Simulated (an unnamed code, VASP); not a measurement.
# Cross-check of In2SeS between VASP and the unnamed code, part 2 of 2

Wanted: the spread between two codes on one cell, functional and k mesh. Of the first pair: The structure shown is the start of the unnamed-code relaxation below; VASP solves that cell, so the two are compared at the walk's first step.

VASP 6.6.1 and the unnamed code.

So far: Starting point; the unnamed code: relaxation, PBE; VASP: single point, PBE, start cell, pair 1.

### 3. VASP: single point, PBE, start cell, pair 1 (continued)

Level of this step: PBE; plane waves and PAW (In_d, Se, S) (VASP).

Numbers of over 12 decimals in the logs are rounded to 6 here.

Parts of OUTCAR (step 3):

```text
ion  position               nearest neighbor table
   1  0.000  0.000  0.352-   4 2.58   4 2.58   4 2.58   2 2.72
   2  0.000  0.000  0.272-   3 2.58   3 2.58   3 2.58   1 2.72
   3  0.333  0.667  0.236-   2 2.58   2 2.58   2 2.58
   4  0.333  0.667  0.388-   1 2.58   1 2.58   1 2.58

  LATTYP: Found a hexagonal cell.
 ALAT       =     3.9430570000
 C/A-ratio  =     8.6585461483

 Subroutine GETGRP returns: Found  6 space group operations
 (whereof  6 operations were pure point group operations)

The static configuration has the point symmetry C_3v.

 Found     10 irreducible k-points:

   k-points           NKPTS =     10   k-points in BZ     NKDIM =     10   number of bands    NBANDS=     25

   dimension x,y,z NGX =    28 NGY =   28 NGZ =  224
   dimension x,y,z NGXF=    56 NGYF=   56 NGZF=  448

   ENCUT  =  400.0 eV  29.40 Ry    5.42 a.u.   6.43  6.43 55.68*2*pi/ulx,y,z

   NELECT =      38.0000    total number of electrons

 k-points in reciprocal lattice and weights: Automatic mesh
   0.00000000  0.00000000  0.00000000       0.016
   0.12500000 -0.00000000  0.00000000       0.094
   0.25000000 -0.00000000  0.00000000       0.094
   0.37500000 -0.00000000  0.00000000       0.094
   0.50000000 -0.00000000  0.00000000       0.047
   0.12500000  0.12500000  0.00000000       0.094
   0.25000000  0.12500000  0.00000000       0.188
   0.37500000  0.12500000  0.00000000       0.188
   0.25000000  0.25000000  0.00000000       0.094
   0.37500000  0.25000000  0.00000000       0.094

 dipolmoment           0.000000      0.000000      0.049902 electrons x Angstroem

 average (electrostatic) potential at core
       1-104.1636       2-104.3962       3 -61.3269       4 -94.2555

 E-fermi :  -2.8601

 k-point     1 :       0.0000    0.0000    0.0000
  band No.  band energies     occupation
    ...
     15      -4.4437      2.00000
     16      -4.4437      2.00000
     17      -4.3594      2.00000
     18      -4.3594      2.00000
     19      -3.8720      2.00000
     20      -2.0456      0.00000
     21      -0.7502      0.00000
     22       1.4239      0.00000
     23       1.4239      0.00000
     24       1.6436      0.00000
    ...

 k-point     2 :       0.1250   -0.0000    0.0000
  band No.  band energies     occupation
    ...
     15      -5.2561      2.00000
     16      -5.0164      2.00000
     17      -4.6276      2.00000
     18      -4.5225      2.00000
     19      -3.8002      2.00000
     20      -1.3765      0.00000
     21      -0.1197      0.00000
     22       0.7243      0.00000
     23       1.5794      0.00000
     24       1.7987      0.00000
    ...

 k-point     3 :       0.2500   -0.0000    0.0000
  band No.  band energies     occupation
    ...
     15      -6.2998      2.00000
     16      -5.5658      2.00000
     17      -5.0412      2.00000
     18      -4.8543      2.00000
     19      -3.8734      2.00000
     20      -0.8855      0.00000
     21      -0.7150      0.00000
     22       1.1618      0.00000
     23       1.3649      0.00000
     24       1.7456      0.00000
    ...

  Total        1.5628520      1.5628515      2.2436115      0.0000002      0.0000000     -0.0000000
  in kB        5.4469544      5.4469527      7.8195821      0.0000008      0.0000000     -0.0000000
  external PRESSURE =       6.2378297 kB  Pullay stress =       0.0000000 kB

  energy-cutoff  :      400.00
  volume of cell :      459.70
      direct lattice vectors                 reciprocal lattice vectors
     3.943057000  0.000000000  0.000000000     0.253610333  0.146421980  0.000000000
    -1.971528000  3.414787000  0.000000000     0.000000000  0.292844034  0.000000000
     0.000000000  0.000000000 34.141141000     0.000000000  0.000000000  0.029290175

 POSITION                                       TOTAL-FORCE (eV/Angst)
 -----------------------------------------------------------------------------------
      0.00000      0.00000     12.01472         0.000000     -0.000000      0.946962
      0.00000      0.00000      9.29259         0.000000     -0.000000      0.390962
     -0.00000      2.27653      8.06837         0.000000      0.000000     -0.965545
     -0.00000      2.27653     13.23894        -0.000000     -0.000000     -0.372380
 -----------------------------------------------------------------------------------
    total drift:                                0.000269     -0.000281      0.000723

  FREE ENERGIE OF THE ION-ELECTRON SYSTEM (eV)
  ---------------------------------------------------
  free  energy   TOTEN  =       -14.7102074731 eV

  energy  without entropy=      -14.7102074681  energy(sigma->0) =      -14.71020747

 vacuum level on the upper side and lower side of the slab         2.699         2.029

 total charge
# of ion       s       p       d       tot
------------------------------------------
    1        0.844   0.650   9.889  11.383
    2        0.861   0.732   9.894  11.488
    3        1.468   2.381   0.026   3.874
    4        1.353   2.324   0.000   3.677
--------------------------------------------------
tot          4.526   6.086  19.809  30.422

[... 3 further parts left out ...]
```

The gap is read on the k-mesh alone, so it is an upper bound where the band edges lie off the mesh.

### 4. Side by side

Known differences besides the potentials themselves: the unnamed code cuts the interaction across the vacuum, VASP repeats the sheet with a dipole correction (LDIPOL); the data sets hold 48 valence electrons in the unnamed code (on its default PAW (the set named soft_2) files) and 38 in VASP; the cutoff is 420 eV in the unnamed code and 400 eV in VASP. Total energies have different zeros and are not compared.

Forces (eV/Å; atoms numbered as in POSCAR):

| atom | unnamed code x, y, z | VASP x, y, z |
| --- | --- | --- |
| In1 | 0.000, 0.000, 0.951 | 0.000, 0.000, 0.947 |
| In2 | 0.000, 0.000, 0.371 | 0.000, 0.000, 0.391 |
| Se3 | 0.000, 0.000, -0.946 | 0.000, 0.000, -0.966 |
| S4 | 0.000, 0.000, -0.376 | 0.000, 0.000, -0.372 |

The forces differ by 8.2 meV/Å r.m.s., which is 2.0 % of the r.m.s. force of 0.420 eV/Å (both taken over all components). Where the cell holds vacuum, a pressure given here is an average over it and none of the material.

### 5. The unnamed code: relaxation, PBE

This run makes the geometry at which the two programs are then compared.

The structure compared here is the end of the unnamed-code relaxation.

This is the run of step 2 again, met here at its other cell.

### 6. VASP: single point, PBE, relaxed cell, pair 2

The same cell, functional, mesh and smearing now go to VASP, with its own data sets.

Input file INCAR:

```
SYSTEM = In2SeS
PREC = Accurate
ENCUT = 400
EDIFF = 1E-06
NELM = 120
ISMEAR = -1
SIGMA = 0.05
LREAL = .FALSE.
ALGO = Normal
GGA = PE
NBANDS = 25
LORBIT = 11
LWAVE = .FALSE.
LCHARG = .FALSE.
ISIF = 2
LDIPOL = .TRUE.
IDIPOL = 3
DIPOL = 0.5 0.5 0.312
LVHAR = .TRUE.
LASPH = .TRUE.
GGA_COMPAT = .FALSE.
EFERMI = MIDGAP
NELMDL = -8
KPAR = 2
```

Input file POSCAR:

```
In2SeS
1.0
    4.0029041138      0.0000000000      0.0000000000
   -2.0014520569      3.4666166514      0.0000000000
    0.0000000000      0.0000000000     34.1411406009
In Se S
2 1 1
Direct
    0.0000000000      0.0000000000      0.3548152999
    0.0000000000      0.0000000000      0.2720385230
    0.3333333333      0.6666666667      0.2334397594
    0.3333333333      0.6666666667      0.3878957977
```

Input file KPOINTS:

```
Automatic mesh
0
Gamma
8 8 1
0 0 0
```

Potentials, in the order of the species: In_d, Se and S (PBE family, release 64).

Launch:

```console
mpirun -np 2 vasp_std
```

The log of the run:

```text
[... set-up lines as in an earlier step ...]
 entering main loop
       N       E                     dE             d eps       ncg     rms          rms(c)
DAV:   1     0.266528690102E+03    0.26653E+03   -0.13493E+04   612   0.949E+02
DAV:   2     0.171869782441E+02   -0.24934E+03   -0.24605E+03   573   0.270E+02
DAV:   3    -0.144870678125E+02   -0.31674E+02   -0.31412E+02   662   0.115E+02
DAV:   4    -0.154511113641E+02   -0.96404E+00   -0.96156E+00   622   0.253E+01
[...]
DAV:  25    -0.148231251509E+02   -0.25921E-05   -0.47346E-08   420   0.120E-03    0.346E-04
DAV:  26    -0.148231261519E+02   -0.10010E-05   -0.15732E-08   390   0.824E-04    0.211E-04
DAV:  27    -0.148231269234E+02   -0.77158E-06   -0.10577E-08   355   0.555E-04
   1 F= -.14823127E+02 E0= -.14823127E+02  d E =-.512080E-07
```

OUTCAR, selected parts (step 6):

```text
  Total       -0.0227532     -0.0227532     -0.0190107     -0.0000000      0.0000000      0.0000000
  in kB       -0.0769474     -0.0769474     -0.0642910     -0.0000000      0.0000000      0.0000000
  external PRESSURE =      -0.0727286 kB  Pullay stress =       0.0000000 kB

 POSITION                                       TOTAL-FORCE (eV/Angst)
 -----------------------------------------------------------------------------------
      0.00000      0.00000     12.11380        -0.000000     -0.000000     -0.008527
      0.00000      0.00000      9.28771        -0.000000     -0.000000      0.020628
     -0.00000      2.31108      7.96990         0.000000     -0.000000     -0.018923
     -0.00000      2.31108     13.24320        -0.000000      0.000000      0.006822
 -----------------------------------------------------------------------------------
    total drift:                                0.000000      0.000000      0.002540

  FREE ENERGIE OF THE ION-ELECTRON SYSTEM (eV)
  ---------------------------------------------------
  free  energy   TOTEN  =       -14.8231269234 eV

  energy  without entropy=      -14.8231268722  energy(sigma->0) =      -14.82312690

[... 1 part as in an earlier step ...]

[... 2 further parts left out ...]
[key lines of the parts left out:]
E-fermi :  -3.0141
```

### 7. Comparison

What differs besides the data sets and the points named for the pairs above, as far as they apply: the data sets hold 48 valence electrons in the unnamed code (on its default PAW (the set named soft_2) files) and 38 in VASP. Total energies have different zeros and are not compared.

The two programs side by side:

| quantity | unnamed code | VASP | difference |
| --- | --- | --- | --- |
| gap on the k mesh (eV) | 1.512 | 1.510 | +0.002 |

The largest component of a force difference here is 16 meV/Å. A gap on the mesh is an upper bound, since the band edges may lie between its points. Where the cell holds vacuum, a pressure given here is an average over it and none of the material.

### 8. Results

```yaml
r_m_s_force_difference_single_point_pbe_start_cell_pair_1: 2.0 % of the r.m.s. force
difference_in_gap_on_the_k_mesh_single_point_pbe_relaxed_cell_pair_2: 0.0020 eV
r_m_s_force_difference_single_point_pbe_relaxed_cell_pair_2: 7.0 meV/Å
```

What this shows: The r.m.s. force difference is 2.0 % of the r.m.s. force (single point, PBE, start cell, pair 1), within the 3 % picked in this series as the mark of a large difference. The data sets hold unlike numbers of valence electrons (48 in the unnamed code and 38 in VASP), so part of the differences may come from the potentials. 1 further pair of this series is not shown here. Such differences can come from data sets, numerical settings and the points named under the comparisons, not from the functional's error against experiment.

[Lines on the potential files, build, host, timing and source positions are cut from VASP's logs without a mark.]

[Logs are printed without paths, hosts, clocks, repeated set-up lines and the standing remarks that a program may print on its own settings, such as how far it seeks lower states.]

[Hosts, paths, dates, database ids (printed as entryN), source tags and the programs' standing remarks are cut or masked in the printed files.]

[VASP runs that did not converge can be left out without a line of their own.]
